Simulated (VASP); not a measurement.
HfC:

```
Hf C
1.0
     0.00000    2.32500    2.32500
     2.32500    0.00000    2.32500
     2.32500    2.32500    0.00000
Hf C
1 1
Direct
  0.50000 0.50000 0.50000
  0.00000 0.00000 0.00000
```

```yaml
Program: VASP 6.6.1
Task: relaxation of cell and atoms
Functional: PBE
Potentials_or_basis: VASP PAW PBE potentials, recommended
Cutoff: 200 eV
k_mesh: 16 × 16 × 16
Occupations: gaussian, width 0.1 eV
Spin: no spin polarisation
```

At the start: pressure -24.3 GPa; volume 12.57 Å³/atom.

Question: Where does the relaxation end?

Answer: After 7 steps the energy has fallen by 79.9 meV/atom and the volume is 11.58 Å³/atom (-7.9 %); space group Fm-3m (No. 225).

The path:
| step | energy change (eV) | largest force (eV/Å) | pressure (GPa) | volume (Å³) |
| --- | --- | --- | --- | --- |
| 1 | 0.0000 | 0.0000 | -24.32 | 25.14 |
| 2 | 1.0294 | 0.0000 | 103.16 | 18.81 |
| 3 | -0.1589 | 0.0000 | -2.13 | 23.30 |
| 4 | -0.1598 | 0.0000 | -0.39 | 23.18 |
| 5 | -0.1599 | 0.0000 | 0.17 | 23.14 |
| 6 | -0.1598 | 0.0000 | -0.35 | 23.18 |
| 7 | -0.1599 | 0.0000 | 0.01 | 23.15 |

Final structure:
```
Hf C
1.0
     0.00000    2.26223    2.26223
     2.26223    0.00000    2.26223
     2.26223    2.26223    0.00000
Hf C
1 1
Direct
  0.50000 0.50000 0.50000
  0.00000 0.00000 0.00000
```

Timing: the PBE cell relaxation behind this (2 atoms in its input) needed 32 s of wall time on one MPI rank of Intel Xeon 6975P-C (Granite Rapids). Launch command: `mpirun -np 1 vasp_std > vasp.out`. The host was shared with other jobs, which can slow a run.

Refining the calculation:

A setting needs another look in the VASP run above. ENCUT = 200 eV lies below the default cutoff (ENMAX) of the C potential. An incomplete basis shows most in the stress, where it acts as a false pressure (Pulay stress), and so also in a relaxed cell. The usual choice for stresses is about 1.3 times the largest ENMAX.

So the calculation was run again with this line in the INCAR, and nothing else changed:

```
ENCUT = 520
```

|  | first run | second run |
| --- | --- | --- |
| relaxed volume per atom (Å³) | 11.58 | 12.55 |
| relaxed length of the first cell vector (Å) | 3.199 | 3.286 |

With the change the relaxed volume per atom grows by 0.97 Å³ (8.4 %). As far as this setting goes, the second run's values are the better ones. The other settings and the input cell are as before, and weren't tested.

Both runs used VASP 6.6.1, the later one in a build with local bug fixes that don't change this comparison. The second took 51 s on one core of an Intel Xeon Platinum 8375C, on a shared host.
